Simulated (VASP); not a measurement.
**GaP (F-43m): a series in a change of volume**

Wanted: the response of GaP to a change of volume, as a table, with a fit that predicts a row left out.

Calculated with VASP 6.6.1; LDA; plane waves and PAW (Ga_d, P), in the first sound run; inputs show where later runs differ.

**1. Set-up**

The structure is cubic, space group F-43m (No. 216). The conventional cell has a = 5.451 Å, b = 5.451 Å, c = 5.451 Å, α = 90.00°, β = 90.00°, γ = 90.00°. Ga has 4 P at 2.36 Å nearest. P has 4 Ga at 2.36 Å nearest. Farther neighbours are not listed.

Structure file:

```cif
data_structure
_symmetry_space_group_name_H-M 'P 1'
_symmetry_Int_Tables_number 1
_cell_length_a 3.8544
_cell_length_b 3.8544
_cell_length_c 3.8544
_cell_angle_alpha 60.000
_cell_angle_beta 60.000
_cell_angle_gamma 60.000
_cell_volume 40.49
loop_
_atom_site_label
_atom_site_type_symbol
_atom_site_fract_x
_atom_site_fract_y
_atom_site_fract_z
_atom_site_occupancy
Ga1 Ga 0.00000 0.00000 0.00000 1
P2 P 0.25000 0.25000 0.25000 1
```

**2. Relax the crystal, LDA**

The series starts from the cell that this level prefers, so that zero strain is near zero stress.

This step took 2 runs in a row; the last is shown.

Level: LDA; plane waves and PAW (Ga_d, P).

Contents of INCAR:

```
SYSTEM = GaP
PREC = Accurate
ENCUT = 450
EDIFF = 1E-07
NELM = 120
ISMEAR = 0
SIGMA = 0.02
LREAL = .FALSE.
ALGO = Normal
GGA = CA
NBANDS = 15
LASPH = .TRUE.
LORBIT = 11
LWAVE = .FALSE.
LCHARG = .FALSE.
KPAR = 16
IBRION = 2
NSW = 40
ISIF = 3
EDIFFG = -0.005
POTIM = 0.4
```

Contents of POSCAR:

```
GaP
1.0
    0.0000000000      2.6961434033      2.6961434033
    2.6961434033      0.0000000000      2.6961434033
    2.6961434033      2.6961434033      0.0000000000
Ga P
1 1
Direct
    0.0000000000      0.0000000000      0.0000000000
    0.2500000000      0.2500000000      0.2500000000
```

Contents of KPOINTS:

```
Automatic mesh
0
Gamma
10 10 10
0 0 0
```

The projector-augmented-wave data sets are Ga_d and P (LDA family, release 64).

Started as:

```
mpirun -np 16 vasp_std
```

The program printed:

```text
[banner, memory and clock lines left out]
running   16 mpi-ranks, on    1 nodes
[...]
|                                                                             |
|           W    W    AA    RRRRR   N    N  II  N    N   GGGG   !!!           |
|           W    W   A  A   R    R  NN   N  II  NN   N  G    G  !!!           |
|           W    W  A    A  R    R  N N  N  II  N N  N  G       !!!           |
|           W WW W  AAAAAA  RRRRR   N  N N  II  N  N N  G  GGG   !            |
|           WW  WW  A    A  R   R   N   NN  II  N   NN  G    G                |
|           W    W  A    A  R    R  N    N  II  N    N   GGGG   !!!           |
|                                                                             |
|     For optimal performance we recommend to set                             |
|       NCORE = 2 up to number-of-cores-per-socket                            |
|     NCORE specifies how many cores store one orbital (NPAR=cpu/NCORE).      |
|     This setting can greatly improve the performance of VASP for DFT.       |
[...]
|     Unfortunately you need to use the default for GW and RPA                |
|     calculations (for HF NCORE is supported but not extensively tested      |
|     yet).                                                                   |
|                                                                             |

 LDA part: xc-table for (Slater(with rela. corr.)+CA(PZ))
 , standard interpolation
 POSCAR, INCAR and KPOINTS ok, starting setup
[...]
entering main loop
       N       E                     dE             d eps       ncg     rms          rms(c)
DAV:   1     0.786215806553E+02    0.78622E+02   -0.84974E+03  1418   0.160E+03
DAV:   2    -0.460074842213E+01   -0.83222E+02   -0.79840E+02  1592   0.311E+02
DAV:   3    -0.106835581127E+02   -0.60828E+01   -0.60583E+01  1809   0.682E+01
DAV:   4    -0.107835864635E+02   -0.10003E+00   -0.10000E+00  1678   0.948E+00
[...]
DAV:  11    -0.104526466005E+02   -0.60948E-05   -0.89448E-06  1772   0.444E-02    0.752E-03
DAV:  12    -0.104526463943E+02    0.20620E-06   -0.51934E-07  1747   0.794E-03    0.506E-03
DAV:  13    -0.104526463696E+02    0.24727E-07   -0.21151E-07  1633   0.470E-03
   1 F= -.10452646E+02 E0= -.10452646E+02  d E =-.104526E+02
[...]
reached required accuracy - stopping structural energy minimisation
```

It took 3.6 s on 16 MPI ranks of Intel Xeon 6975P-C (Granite Rapids), shared host; peak memory 2.4 GiB; 32 s of CPU time.

The logs omit lines about the potential files and the build; timing stands in the text.

From OUTCAR (step 2):

```text
  Total       -0.0013630     -0.0013630     -0.0013630     -0.0000000     -0.0000000     -0.0000000
  in kB       -0.0557102     -0.0557102     -0.0557102     -0.0000000     -0.0000000     -0.0000000
  external PRESSURE =      -0.0557102 kB  Pullay stress =       0.0000000 kB

 POSITION                                       TOTAL-FORCE (eV/Angst)
 -----------------------------------------------------------------------------------
      0.00000      0.00000      0.00000        -0.000000      0.000000      0.000000
      1.34807      1.34807      1.34807         0.000000     -0.000000     -0.000000
 -----------------------------------------------------------------------------------
    total drift:                                0.000000      0.000000      0.000000

  FREE ENERGIE OF THE ION-ELECTRON SYSTEM (eV)
  ---------------------------------------------------
  free  energy   TOTEN  =       -10.4526463696 eV

  energy  without entropy=      -10.4526463696  energy(sigma->0) =      -10.45264637

 reached required accuracy - stopping structural energy minimisation

[... 3 further parts left out ...]
[key lines of the parts left out:]
E-fermi :   4.9467
```

Numbers from this step:

| Quantity | Value |
| --- | --- |
| energy(sigma→0) of the program | -10.4526 eV |
| stress, compression positive | xx, yy, zz -0.01, -0.01, -0.01 GPa |
| volume | 39.198 Å³ |
| ionic steps | 1 |

**3. Relax at fixed volume, LDA**

One member in full: the volume is scaled by 1.03, and the cell is held.

Level: LDA; plane waves and PAW (Ga_d, P).

Changes to INCAR since step 2:

```diff
@@ -15,7 +15,8 @@
 LCHARG = .FALSE.
-KPAR = 16
+KPAR = 4
 IBRION = 2
 NSW = 40
-ISIF = 3
-EDIFFG = -0.005
+ISIF = 2
+EDIFFG = -0.004
 POTIM = 0.4
+MAXMIX = 40
```

Contents of POSCAR:

```
GaP
1.0
    0.0000000000      2.7228396286      2.7228396286
    2.7228396286      0.0000000000      2.7228396286
    2.7228396286      2.7228396286      0.0000000000
Ga P
1 1
Direct
    0.0000000000      0.0000000000      0.0000000000
    0.2500000000      0.2500000000      0.2500000000
```

KPOINTS is that of step 2.

Started as:

```
mpirun -np 4 vasp_std
```

The program printed:

```text
[banner, memory and clock lines left out]
running    4 mpi-ranks, on    1 nodes
[...]
LDA part: xc-table for (Slater(with rela. corr.)+CA(PZ))
 , standard interpolation
 POSCAR, INCAR and KPOINTS ok, starting setup
[...]
entering main loop
       N       E                     dE             d eps       ncg     rms          rms(c)
DAV:   1     0.748518703377E+02    0.74852E+02   -0.84770E+03  1474   0.160E+03
DAV:   2    -0.481063855184E+01   -0.79663E+02   -0.76330E+02  1578   0.299E+02
DAV:   3    -0.106608522517E+02   -0.58502E+01   -0.58276E+01  1725   0.662E+01
DAV:   4    -0.107615129929E+02   -0.10066E+00   -0.10063E+00  1789   0.939E+00
[...]
DAV:  11    -0.104438442351E+02   -0.62734E-05   -0.82903E-06  1779   0.435E-02    0.682E-03
DAV:  12    -0.104438440523E+02    0.18283E-06   -0.48784E-07  1761   0.727E-03    0.469E-03
DAV:  13    -0.104438440296E+02    0.22709E-07   -0.19426E-07  1525   0.434E-03
   1 F= -.10443844E+02 E0= -.10443844E+02  d E =-.104438E+02
[...]
reached required accuracy - stopping structural energy minimisation
```

Elapsed: 4.4 s, on 4 MPI ranks; peak memory 0.55 GiB; 16 s of CPU time.

Parts of OUTCAR (step 3):

```text
  Total       -0.6309134     -0.6309134     -0.6309134     -0.0000000      0.0000000     -0.0000000
  in kB      -25.0371086    -25.0371086    -25.0371086     -0.0000000      0.0000000     -0.0000000
  external PRESSURE =     -25.0371086 kB  Pullay stress =       0.0000000 kB

 POSITION                                       TOTAL-FORCE (eV/Angst)
 -----------------------------------------------------------------------------------
      0.00000      0.00000      0.00000        -0.000000     -0.000000     -0.000000
      1.36142      1.36142      1.36142         0.000000      0.000000      0.000000
 -----------------------------------------------------------------------------------
    total drift:                                0.000001      0.000001      0.000000

  FREE ENERGIE OF THE ION-ELECTRON SYSTEM (eV)
  ---------------------------------------------------
  free  energy   TOTEN  =       -10.4438440296 eV

  energy  without entropy=      -10.4438440296  energy(sigma->0) =      -10.44384403

[... 2 parts as in an earlier step ...]

[... 2 further parts left out ...]
[key lines of the parts left out:]
E-fermi :   4.6647
```

Read from the output:

```
energy(sigma→0) of the program : -10.4438 eV
stress, compression positive   : xx, yy, zz -2.50, -2.50, -2.50 GPa
ionic steps                    : 1
```

**4. Dielectric response, LDA**

Linear response gives the dielectric tensors, Born charges and zone-centre modes.

Level: LDA; plane waves and PAW (Ga_d, P).

Contents of INCAR:

```
SYSTEM = GaP
PREC = Accurate
ENCUT = 450
EDIFF = 1E-08
NELM = 120
ISMEAR = 0
SIGMA = 0.02
LREAL = .FALSE.
ALGO = Normal
GGA = CA
NBANDS = 15
LASPH = .TRUE.
LWAVE = .FALSE.
LCHARG = .FALSE.
KPAR = 4
LEPSILON = .TRUE.
IBRION = 8
NSW = 1
```

POSCAR is that of step 3.

KPOINTS is that of step 3.

Started as:

```
mpirun -np 4 vasp_std
```

The program printed:

```text
[... set-up lines as in an earlier step ...]
 entering main loop
       N       E                     dE             d eps       ncg     rms          rms(c)
[... 11 cycles as in an earlier step ...]
DAV:  12    -0.104438440524E+02    0.18271E-06   -0.48912E-07  1809   0.727E-03    0.469E-03
DAV:  13    -0.104438440299E+02    0.22557E-07   -0.19445E-07  1802   0.433E-03    0.860E-04
DAV:  14    -0.104438440293E+02    0.59754E-09   -0.81804E-09  1226   0.113E-03
   1 F= -.10443844E+02 E0= -.10443844E+02  d E =-.151030E-23
 Linear response reoptimize wavefunctions to high precision
DAV:   1    -0.104438440293E+02   -0.59572E-10   -0.16474E-09  1493   0.382E-04
DAV:   2    -0.104438440293E+02   -0.81855E-11   -0.24340E-10   943   0.151E-04
 Linear response G [H, r] |phi>, progress :
  Direction:   1
       N       E                     dE             d eps       ncg     rms
RMM:   1    -0.404872929285E+02   -0.40487E+02    0.16835E+02  1642   0.235E+02
RMM:   2    -0.460557819459E+02   -0.55685E+01    0.15854E+01  2949   0.344E+01
RMM:   3    -0.517618919711E+02   -0.57061E+01   -0.13020E+01  2912   0.843E+00
RMM:   4    -0.504736998328E+02    0.12882E+01    0.19986E+00  3048   0.232E+00
[...]
RMM:  15    -0.506893940033E+02    0.20983E-06   -0.11131E-05  1606   0.210E-03
RMM:  16    -0.506893933783E+02    0.62504E-06   -0.51018E-06  1565   0.197E-03
RMM:  17    -0.506893934219E+02   -0.43639E-07   -0.47771E-06  1529   0.199E-03
 Linear response G [H, r] |phi>, progress :
  Direction:   2
       N       E                     dE             d eps       ncg     rms
RMM:   1    -0.397236418889E+02   -0.39724E+02    0.14108E+02  1659   0.235E+02
RMM:   2    -0.473696000808E+02   -0.76460E+01    0.21093E+01  2931   0.337E+01
RMM:   3    -0.535937474936E+02   -0.62241E+01   -0.13094E+01  2882   0.835E+00
RMM:   4    -0.523092728124E+02    0.12845E+01    0.20064E+00  3018   0.235E+00
[...]
RMM:  16    -0.525258335306E+02    0.15920E-07   -0.69066E-06  1530   0.152E-03
RMM:  17    -0.525258334293E+02    0.10123E-06   -0.59063E-06  1519   0.144E-03
RMM:  18    -0.525258333999E+02    0.29425E-07   -0.56497E-06  1464   0.147E-03
 Linear response G [H, r] |phi>, progress :
  Direction:   3
       N       E                     dE             d eps       ncg     rms
RMM:   1    -0.351371951478E+02   -0.35137E+02    0.21112E+02  1627   0.227E+02
RMM:   2    -0.357730913419E+02   -0.63590E+00   -0.23444E+01  2846   0.319E+01
RMM:   3    -0.359722785243E+02   -0.19919E+00   -0.16771E+00  2945   0.781E+00
RMM:   4    -0.359961188946E+02   -0.23840E-01   -0.12339E-01  3057   0.210E+00
[...]
RMM:  12    -0.359970708942E+02   -0.40785E-07    0.10158E-06  2351   0.162E-03
RMM:  13    -0.359970708859E+02    0.83051E-08    0.60873E-07  1985   0.848E-04
RMM:  14    -0.359970708922E+02   -0.63959E-08    0.32004E-08  1686   0.492E-04
[...]
RMM:  11    -0.120064966566E+01    0.35918E-05    0.14600E-07 10649   0.678E-04    0.811E-05
RMM:  12    -0.120064850593E+01    0.11597E-05    0.14877E-07  8055   0.255E-04    0.313E-05
RMM:  13    -0.120064803302E+01    0.47291E-06    0.35647E-08  4821   0.118E-04    0.486E-06
 change of polarisation eV/A/(eV/A) component  2 :     0.660     2.274     0.365
 dielectric tensor                  component  2 :     2.959    11.194     1.634
 Linear response to external field, progress :
  Direction:   3
       N       E                     dE             d eps       ncg     rms          rms(c)
RMM:   1    -0.141973037674E+00   -0.14197E+00    0.51276E+00  5611   0.826E+00
RMM:   2    -0.121393033582E+01   -0.10720E+01   -0.67518E-02 10206   0.176E+00    0.150E+00
RMM:   3    -0.116774417269E+01    0.46186E-01   -0.31285E-02 10299   0.102E+00    0.865E-01
RMM:   4    -0.119005891578E+01   -0.22315E-01   -0.26948E-02 10405   0.951E-01    0.157E-01
[...]
RMM:  11    -0.120064970191E+01    0.36551E-05    0.20514E-07 10652   0.678E-04    0.802E-05
RMM:  12    -0.120064854597E+01    0.11559E-05    0.15531E-07  8055   0.256E-04    0.300E-05
RMM:  13    -0.120064811160E+01    0.43437E-06    0.31268E-08  4811   0.117E-04    0.534E-06
 change of polarisation eV/A/(eV/A) component  3 :     0.543     0.546     2.274
 dielectric tensor                  component  3 :     2.432     2.448    11.194
 Linear response DOF=           2
 Linear response progress:
  Degree of freedom:   1/  2
       N       E                     dE             d eps       ncg     rms          rms(c)
RMM:   1    -0.167064161462E+00   -0.16706E+00    0.10698E-01  6440   0.854E+00
RMM:   2    -0.165167320237E+00    0.18968E-02   -0.26654E-02  9849   0.140E+00    0.543E-02
RMM:   3    -0.165437503146E+00   -0.27018E-03   -0.35397E-03 10300   0.400E-01    0.405E-02
RMM:   4    -0.165277539555E+00    0.15996E-03   -0.11924E-03 10824   0.154E-01    0.130E-02
[...]
RMM:  14    -0.165256045111E+00   -0.22968E-07    0.17121E-07  9926   0.248E-05    0.102E-07
RMM:  15    -0.165256051408E+00   -0.62966E-08    0.11410E-07  7528   0.147E-05    0.183E-07
RMM:  16    -0.165256053216E+00   -0.18084E-08    0.70317E-08  7394   0.996E-06    0.559E-08
 first order change of Fermi-energy   0.56731E-04
 force on displaced ion       1 direction 1 :  -9.801  -0.000  -0.000
 Born effective charge ion    1 direction 1 :   2.108   0.000   0.000
 Linear response progress:
  Degree of freedom:   2/  2
       N       E                     dE             d eps       ncg     rms          rms(c)
RMM:   1    -0.508368357145E-01   -0.50837E-01    0.47920E-03 11702   0.177E+00
RMM:   2    -0.472863052598E-01    0.35505E-02   -0.54648E-03  9313   0.508E-01    0.119E-01
RMM:   3    -0.473211988420E-01   -0.34894E-04   -0.40949E-04 10348   0.165E-01    0.580E-02
RMM:   4    -0.475678626192E-01   -0.24666E-03   -0.86387E-06 10055   0.623E-02    0.110E-02
[...]
RMM:   9    -0.475698904489E-01    0.34290E-06   -0.43000E-08 10688   0.289E-04    0.183E-05
RMM:  10    -0.475699432771E-01   -0.52828E-07   -0.86784E-09 10298   0.101E-04    0.439E-06
RMM:  11    -0.475699418536E-01    0.14235E-08   -0.90568E-09 10731   0.405E-05    0.692E-06
 first order change of Fermi-energy   0.62922E-04
 force on displaced ion       2 direction 1 :  -9.757  -0.000  -0.000
 Born effective charge ion    2 direction 1 :  -2.152   0.000   0.000
 Born effective charges drift removed
 Linear response finished
```

It took 1.8 min on 4 MPI ranks; peak memory 1.3 GiB; 7.1 min of CPU time.

Parts of OUTCAR (step 4):

```text
  LATTYP: Found a face centered cubic cell.
 ALAT       =     5.4456792572

 Subroutine GETGRP returns: Found 24 space group operations
 (whereof 24 operations were pure point group operations)

The static configuration has the point symmetry T_d .

 Found     47 irreducible k-points:

   dimension x,y,z NGX =    28 NGY =   28 NGZ =   28
   dimension x,y,z NGXF=    56 NGYF=   56 NGZF=   56

   ENCUT  =  450.0 eV  33.07 Ry    5.75 a.u.   6.66  6.66  6.66*2*pi/ulx,y,z

   NELECT =      18.0000    total number of electrons

  Total       -0.6328584     -0.6328584     -0.6328584      0.0000000      0.0000000     -0.0000000
  in kB      -25.1142913    -25.1142913    -25.1142913      0.0000000      0.0000000     -0.0000000
  external PRESSURE =     -25.1142913 kB  Pullay stress =       0.0000000 kB

 MACROSCOPIC STATIC DIELECTRIC TENSOR (including local field effects in DFT)
 ------------------------------------------------------
          11.194093    -0.000000    -0.000000
           0.000000    11.194093    -0.000000
           0.000000     0.000000    11.194093
 ------------------------------------------------------

 PIEZOELECTRIC TENSOR (including local field effects)  for field in x, y, z        (C/m^2)
          XX          YY          ZZ          XY          YZ          ZX
  --------------------------------------------------------------------------------
  x     0.00000    -0.00000    -0.00000     0.00000    -0.78800     0.00000
  y     0.00000     0.00000     0.00000     0.00000     0.00000    -0.78800
  z     0.00000     0.00000     0.00000    -0.78800     0.00000     0.00000

 BORN EFFECTIVE CHARGES (including local field effects) (in |e|, cummulative output)
 ---------------------------------------------------------------------------------
 ion    1
    1     2.12763     0.00000    -0.00000
    2     0.00000     2.12763     0.00000
    3     0.00000     0.00000     2.12763
 ion    2
    1    -2.12763    -0.00000     0.00000
    2     0.00000    -2.12763    -0.00000
    3     0.00000    -0.00000    -2.12763

 Eigenvectors and eigenvalues of the dynamical matrix
 ----------------------------------------------------

   1 f  =   10.552063 THz    66.300569 2PiTHz  351.978943 cm-1    43.639807 meV
             X         Y         Z           dx          dy          dz
      0.000000  0.000000  0.000000     0.000000    0.000000   -0.555479
      1.361420  1.361420  1.361420     0.000000    0.000000    0.831530

   2 f  =   10.552063 THz    66.300569 2PiTHz  351.978943 cm-1    43.639807 meV
             X         Y         Z           dx          dy          dz
      0.000000  0.000000  0.000000     0.555479   -0.000000   -0.000000
      1.361420  1.361420  1.361420    -0.831530   -0.000000   -0.000000

   3 f  =   10.552063 THz    66.300569 2PiTHz  351.978943 cm-1    43.639807 meV
             X         Y         Z           dx          dy          dz
      0.000000  0.000000  0.000000     0.000000    0.555479   -0.000000
      1.361420  1.361420  1.361420     0.000000   -0.831530    0.000000

   4 f/i=    0.010984 THz     0.069013 2PiTHz    0.366381 cm-1     0.045425 meV
             X         Y         Z           dx          dy          dz
      0.000000  0.000000  0.000000     0.548638   -0.619798   -0.079311
      1.361420  1.361420  1.361420     0.366501   -0.414037   -0.052981

   5 f/i=    0.010984 THz     0.069013 2PiTHz    0.366381 cm-1     0.045425 meV
             X         Y         Z           dx          dy          dz
      0.000000  0.000000  0.000000     0.292358    0.347902   -0.696372
      1.361420  1.361420  1.361420     0.195301    0.232406   -0.465191

   6 f/i=    0.010984 THz     0.069013 2PiTHz    0.366381 cm-1     0.045425 meV
             X         Y         Z           dx          dy          dz
      0.000000  0.000000  0.000000     0.552237    0.431576    0.447458
      1.361420  1.361420  1.361420     0.368906    0.288302    0.298911

 MACROSCOPIC STATIC DIELECTRIC TENSOR IONIC CONTRIBUTION
 ------------------------------------------------------
           2.074699     0.000000    -0.000000
           0.000000     2.074699     0.000000
          -0.000000     0.000000     2.074699
 ------------------------------------------------------

 ELASTIC MODULI CONTR FROM IONIC RELAXATION (kBar)
 Direction    XX          YY          ZZ          XY          YZ          ZX
 --------------------------------------------------------------------------------
 XX          -0.0000      0.0000      0.0000     -0.0000      0.0000      0.0000
 YY           0.0000     -0.0000     -0.0000     -0.0000     -0.0000      0.0000
 ZZ           0.0000     -0.0000     -0.0000      0.0000     -0.0000      0.0000
 XY          -0.0000     -0.0000      0.0000   -173.6660      0.0000      0.0000
 YZ           0.0000     -0.0000     -0.0000      0.0000   -173.6660      0.0000
 ZX           0.0000      0.0000      0.0000      0.0000      0.0000   -173.6660
 --------------------------------------------------------------------------------

 PIEZOELECTRIC TENSOR IONIC CONTR  for field in x, y, z        (C/m^2)
          XX          YY          ZZ          XY          YZ          ZX
  --------------------------------------------------------------------------------
  x    -0.00000     0.00000     0.00000    -0.00000     0.56482     0.00000
  y    -0.00000    -0.00000    -0.00000     0.00000     0.00000     0.56482
  z     0.00000     0.00000    -0.00000     0.56482     0.00000     0.00000

[... 3 parts as in an earlier step ...]

[... 3 further parts left out ...]
```

This run gave:

```
ε∞, diagonal : 11.19, 11.19, 11.19
```

**Correction: too coarse a k mesh for the dielectric tensor**

The dielectric tensor of the phonon run in step 4 comes from a 10×10×10 mesh. It converges far more slowly with the k mesh than the energy does, because the transitions with the least energy weigh most and often lie in a small part of the zone. VASP doesn't warn of that, so only denser meshes can show it.

The rerun has a denser mesh (without the modes, to save time). Changes to INCAR:

```diff
-IBRION = 8
-NSW = 1
```

KPOINTS:

```
Automatic mesh
0
Gamma
20 20 20
0 0 0
```

The runs of the test:

| run | k mesh | ε∞ xx | Born charge xx of the first Ga (e) | Born charge xx of the first P (e) | wall time |
| --- | --- | --- | --- | --- | --- |
| first run | 10×10×10 | 11.194 | 2.128 | -2.128 | 1.8 min |
| the same again | 10×10×10 | 11.194 | 2.128 | -2.128 | 2.6 min |
| test | 15×15×15 | 10.848 | 2.110 | -2.110 | 4.4 min |
| rerun | 20×20×20 | 10.816 | 2.109 | -2.109 | 8.3 min |

The last two rows agree within 0.032 in ε∞ and 0.001 e, so these results are converged in this setting to about that. The first run was on 4 MPI ranks of Intel Xeon 6975P-C (Granite Rapids), shared host. The new runs used another build of VASP 6.6.1, on 4 MPI ranks of AMD EPYC (Zen 3) in a virtual machine, shared host.

ε∞ xx goes from 11.194 to 10.816 (-3.4 %). These values supersede the first ones. Other numbers and conclusions above still rest on the first settings, and may be off too.

(Part 1 of 2 ends here.)

[Lines on the potential files, build, host, timing and source positions are cut from VASP's logs without a mark.]

[Logs are printed without paths, hosts, clocks, repeated set-up lines and the standing remarks that a program may print on its own settings, such as how far it seeks lower states.]

[Hosts, paths, dates, database ids (printed as entryN), source tags and the programs' standing remarks are cut or masked in the printed files.]

[In band tables of VASP the shares of atoms and orbitals are scaled to a sum of 1 inside the atoms' spheres.]
